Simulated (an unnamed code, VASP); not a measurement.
# AlAs in two plane-wave programs, part 2 of 2

Aim: how closely do two programs agree when they are given the same cell, functional and k mesh?

VASP 6.6.1 and the unnamed code.

So far: The starting structure; VASP: G0W0 gap, PBE.

## Step 3: unnamed code: G0W0 gap, PBE

Level of this step: the unnamed code beside VASP: G0W0 on Kohn-Sham DFT, plane waves, PBE, G0W0 (unnamed code).

The unnamed code runs on its default PAW (the set named soft_2) files.

The same cell, functional and mesh now go to the unnamed code, which takes its cutoff from its data sets.

The input, input.yaml:

```yaml
crystal:
  lattice:
    - [0.0, 2.8304, 2.8304]
    - [2.8304, 0.0, 2.8304]
    - [2.8304, 2.8304, 0.0]
  atoms:
    - { symbol: Al, position: [0.0, 0.0, 0.0] }
    - { symbol: As, position: [0.25, 0.25, 0.25] }
hamiltonian:
  xc: pbe
  pseudopotentials: { kind: paw }
kpoints:
  mp_grid: { grid: [4, 4, 4] }
scf:
  occupations: { method: fixed }
gw:
  n_empty_bands: 132
  ecut_chi: 120.0
  qp_bands: [v2, c2]
  qp_kpoints: band_edges
  screening: { model: contour_deformation }
```

On the command line:

```bash
$ dft run input.yaml --threads 4 --pin off --max-ram 9216MiB --backend cpu --events-out ev --progress --plain --runs-dir out
```

Numbers of over 12 decimals in the logs are rounded to 6 here.

Output:

```text
Engine: dft, aarch64-unknown-linux-gnu
Pseudopotentials: kind: paw
Pseudopotential: Al, paw, valence charge 3, recommended cutoff 420 eV (normal), Al.paw
Pseudopotential: As, paw, valence charge 15, recommended cutoff 420 eV (normal), As.paw
Functional definition: PBE
  parameter kappa = 0.804
  parameter beta = 0.066725
  exchange = pbe_x(kappa = kappa, mu = beta*pi^2/3)
  correlation = pbe_c(beta = beta)
Crystal: 2 atoms, lattice volume = 45.350 Å³
Basis set: ecut = 420 eV, 893 PW (Γ)
Bands: 13, of which v1, the nominal top of the filled ones, is band 9 counted from 1 (8 counted from 0)
Symmetry: 24 space group operations
Space group: F-43m (ITA 216), of the structure as read, at distance tolerance 3.6e-5 Å
k-points: 8 of 64 (time reversal used)
Non-local potential: Al, projectors of the file, l = 0: 2, l = 1: 2, l = 2: 1
Non-local potential: As, projectors of the file, l = 0: 2, l = 1: 2, l = 2: 3, l = 3: 1
PAW form: soft (Blöchl's): semilocal exchange-correlation on the pseudo side does not see the compensation charge
PAW one-centre angular grid: Al, 110 points (default); XC on 64 Gauss nodes
PAW one-centre angular grid: As, 590 points (default); XC on 64 Gauss nodes
Initial density: superposition of atomic densities (neutral atoms: chi_scale 0, normalization atom), corrected by the library's trained network
Initial wavefunctions: pseudopotential atomic-orbital guess
Functional: x = pbe(κ = 0.804, μ = 0.219515), c = pbe(β = 0.066725)
SCF iter   1: F=—  HF=-5394.486821 eV  |F-HF|=—  |Δ(HF+E_count)|=         —  Δρ=5.43e-4  dr2=5.39e-5  ethr=1.77e-3  ⟨swp⟩=4.6  Hψ=532  notcnv=0  defer=13
preconditioner: auto → none  [insulator: Δε(μ)=1.420 eV  Ē_g=9.833 eV  n_scr=14 (ndim 8)  ℏωp=15.6 eV  f_vac=0.006  ε∞_Penn≈3.5]
SCF iter   2: F=—  HF=-5394.486638 eV  |F-HF|=—  |Δ(HF+E_count)|=   1.83e-4  Δρ=3.65e-4  dr2=3.06e-5  ethr=3.00e-7  ⟨swp⟩=2.0  Hψ=260  notcnv=0  defer=12
SCF iter   3: F=—  HF=-5394.486658 eV  |F-HF|=—  |Δ(HF+E_count)|=   2.04e-5  Δρ=1.62e-4  dr2=6.00e-6  ethr=1.70e-7  ⟨swp⟩=2.0  Hψ=176  notcnv=0  defer=12
SCF iter   4: F=—  HF=-5394.486671 eV  |F-HF|=—  |Δ(HF+E_count)|=   1.25e-5  Δρ=3.98e-5  dr2=4.11e-7  ethr=3.33e-8  ⟨swp⟩=2.9  Hψ=175  notcnv=0  defer=16
SCF iter   5: F=—  HF=-5394.486670 eV  |F-HF|=—  |Δ(HF+E_count)|=   4.30e-7  Δρ=2.45e-5  dr2=1.86e-7  ethr=2.29e-9  ⟨swp⟩=2.0  Hψ=176  notcnv=0  defer=16
SCF iter   6: F=-5394.486670 eV  HF=-5394.486670 eV  |F-HF|=5.38e-8  |Δ(HF+E_count)|=   2.46e-7  Δρ=9.49e-6  dr2=2.31e-8  ethr=5.56e-10  ⟨swp⟩=6.2  Hψ=508  notcnv=0
SCF 1 converged in 6 iterations: F = -5394.486670 eV  dr2 = 2.31e-8
  greatest PAW one-centre occupation: 0.999 electrons in one spin orbital (limit 2), on the As atom at site 1 (counted from 0), in its partial waves of l = 2
NSCF: frozen V_eff on 8 k-points
G₀W₀ screening: q 1/8
G₀W₀ screening: q 2/8 (q-point 5)
G₀W₀ screening: q 3/8 (q-point 6)
G₀W₀ screening: q 4/8 (q-point 2)
G₀W₀ screening: q 5/8 (q-point 4)
G₀W₀ screening: q 6/8 (q-point 8)
G₀W₀ screening: q 7/8 (q-point 3)
G₀W₀ screening: q 8/8 (q-point 7)
G₀W₀ self-energy: k 1/6
G₀W₀ self-energy: k 2/6
G₀W₀ self-energy: k 3/6
G₀W₀ self-energy: k 4/6
G₀W₀ self-energy: k 5/6
G₀W₀ self-energy: k 6/6
NSCF: frozen V_eff on 1 k-points
SCF converged after 6 iterations
Free energy (F): -5394.486670 eV
Harris-Foulkes:  -5394.486670 eV  (|F-HF|=5.38e-8)
Internal energy: -5394.486670 eV  (E = F + TS)
E sigma→0 (E₀):  -5394.486670 eV
Fermi energy:    6.406435 eV
--- Per-component energies (eV) ---
  E_band       = -265.064316
  E_kinetic    = 127.241765
  E_local      = -2114.958113  (includes V_loc(G=0)·N_el)
  E_nonlocal   = -659.971537
  E_hartree    = 1131.891708
  E_xc         = -119.172700
  E_vxc        = -108.549134  (∫ρ·V_xc dr)
  E_paw        = -2303.181740  (= ΣΔE_a)
  E_vpaw       = 227.397435  (= ΣTr[D̂ρ^β])
  E_aug_tail   = 0.000006  (compensation charges beyond the density's cutoff)
  E_ewald      = -1456.336059
  E_smearing   = -0.000000  (= −TS)
  E_closure    = -0.000000  (closes the sum)
  Σ components = -5394.486670   (vs F -5394.486670, Δ=0.00e0)
--- Band table (eV; the first three rows and the last of 8) ---
  k-point 0: bands = [... 5 lower, -5.4574, 6.4064, 6.4064, 6.4064, 8.4540, 10.6823, 10.6823, 10.6823]
  k-point 1: bands = [... 5 lower, -4.8791, 3.0177, 5.9270, 5.9270, 9.0129, 11.3053, 11.3053, 12.8565]
  k-point 2: bands = [... 5 lower, -4.0342, 0.8304, 5.5809, 5.5809, 8.5382, 11.0719, 11.0719, 14.1492]
  k-point 7: bands = [... 5 lower, -3.4503, 1.3109, 3.2269, 3.5791, 10.7218, 12.0425, 12.0974, 12.4555]
--- G₀W₀: contour deformation, 7 samples at zero and on the imaginary axis and 2 off it, 64 q-points, 132 empty bands' worth ---
  eigenvalues of the whole cell's RPA ε∞ on this k-mesh (on a slab, of 1 + 4πα/V) = 14.3460, 14.3460, 14.3460; static W/v taken at q = 0 is 0.069706
  bands read: the sum over 141 bands ends inside a degenerate multiplet in 1 slot, whose members it reads at an even weight; the widest, k=1: bands 141 to 142 (counted from 1) at 1/2 each
  gw.qp_kpoints: band_edges: 6 of 8 stored k-points solved, in 1 pass; an edge of the gap read off the rows below is read off those points alone
    valence top: of the k-points left out ik 5 came nearest to being solved in a further pass, in band 9 (counted from 1, as in the quasiparticle table): it holds the edge there only if its correction is more favourable than any solved in that band by at least 0.899 eV; those differ by 0.091 eV
    conduction bottom: of the k-points left out ik 5 came nearest to being solved in a further pass, in band 10 (counted from 1, as in the quasiparticle table): it holds the edge there only if its correction is more favourable than any solved in that band by at least 1.966 eV; those differ by 0.392 eV
    ik  band        ε_KS         Σx   Σc(E_QP)       V_xc       Z   E_QP_lin       E_QP  E_QP is
     0     8      6.4064   -15.9850     1.4090   -13.9431  0.7698     5.7686     5.7736  root
     0     9      6.4064   -15.9850     1.4090   -13.9431  0.7698     5.7686     5.7736  root
     0    10      8.4540    -9.3146    -4.1318   -13.8102  0.7803     8.8194     8.8178  root
     0    11     10.6823    -6.5889    -4.4090   -11.1960  0.7636    10.8810    10.8804  root
     1     8      5.9270   -15.8120     1.5260   -13.6380  0.7660     5.2734     5.2790  root
     1     9      5.9270   -15.8120     1.5260   -13.6380  0.7660     5.2734     5.2790  root
     1    10      9.0129    -7.8274    -4.1058   -12.1755  0.7777     9.2560     9.2552  root
     1    11     11.3053    -6.3411    -4.5833   -11.1058  0.7552    11.4874    11.4868  root
     2     8      5.5809   -15.8595     1.6734   -13.5175  0.7626     4.9060     4.9123  root
     2     9      5.5809   -15.8595     1.6734   -13.5175  0.7626     4.9060     4.9123  root
     2    10      8.5382    -7.7972    -3.9692   -11.9796  0.7809     8.7520     8.7514  root
     2    11     11.0719    -5.7344    -4.4789   -10.3542  0.7631    11.2133    11.2129  root
     3     8      5.0621   -15.4288     1.7830   -12.9609  0.7583     4.3698     4.3772  root
     3     9      5.0621   -15.4288     1.7830   -12.9609  0.7583     4.3698     4.3772  root
     3    10      8.9776    -6.0990    -3.9900   -10.1636  0.7799     9.0524     9.0523  root
     3    11     10.1696    -6.6835    -4.2555   -11.0837  0.7734    10.3146    10.3143  root
     4     8      3.6750   -14.8989     2.1623   -12.0401  0.7395     2.9679     2.9784  root
     4     9      4.7898   -15.5091     1.9091   -12.9003  0.7548     4.0820     4.0902  root
     4    10      8.9542    -5.9650    -3.9836   -10.0052  0.7821     9.0108     9.0107  root
     4    11     11.5678    -6.8053    -4.5397   -11.4775  0.7565    11.7006    11.7003  root
     6     8      4.2310   -15.4802     2.1449   -12.6118  0.7471     3.4972     3.5076  root
     6     9      4.2310   -15.4802     2.1449   -12.6118  0.7471     3.4972     3.5076  root
     6    10      7.8273    -5.3693    -3.7594    -9.1007  0.7883     7.7993     7.7993  root
     6    11      8.6901    -6.3931    -3.8325   -10.2960  0.7850     8.7607     8.7606  root
```

The job ended after 7.2 s (4 threads of Arm Neoverse V1, shared host; peak memory 0.49 GiB; 24 s of CPU time).

In the SCF lines HF is the Harris–Foulkes energy and dr2 the Hartree energy of the density residual, in eV; the loop may stop once dr2 is under the threshold and the program's other checks hold. Hψ counts applications of the Hamiltonian.

## Step 4: Side by side

Known differences besides the potentials themselves: the two programs' PAW sets differ in cores and partial waves; the data sets hold 18 valence electrons in the unnamed code (default PAW (the set named soft_2) files) and 8 in VASP; the cutoff is 420 eV in the unnamed code and 300 eV in VASP; VASP leaves aspherical gradient terms in its spheres out (LASPH is not set), the unnamed code keeps them; the unnamed code integrates over frequency by contour deformation, VASP on a grid of NOMEGA points. Total energies have different zeros and are not compared.

Both answers:

| quantity | unnamed code | VASP | difference |
| --- | --- | --- | --- |
| G0W0 gap on the mesh (eV) | 2.03 | 1.97 | +0.06 |
| PBE gap under it (eV) | 1.42 | 1.41 | +0.01 |

## Step 5: Summary of results

```
difference in G0W0 gap on the mesh (G0W0 gap, PBE) : 0.059 eV
```

**Reading.** The difference in G0W0 gap on the mesh is 0.059 eV (G0W0 gap, PBE), within the 0.15 eV picked in this series as the mark of a large difference. How closely two codes agree says nothing of how well the functional describes the real material.

[Lines on the potential files, build, host, timing and source positions are cut from VASP's logs without a mark.]

[Logs are printed without paths, hosts, clocks, repeated set-up lines and the standing remarks that a program may print on its own settings, such as how far it seeks lower states.]

[Hosts, paths, dates, database ids (printed as entryN), source tags and the programs' standing remarks are cut or masked in the printed files.]
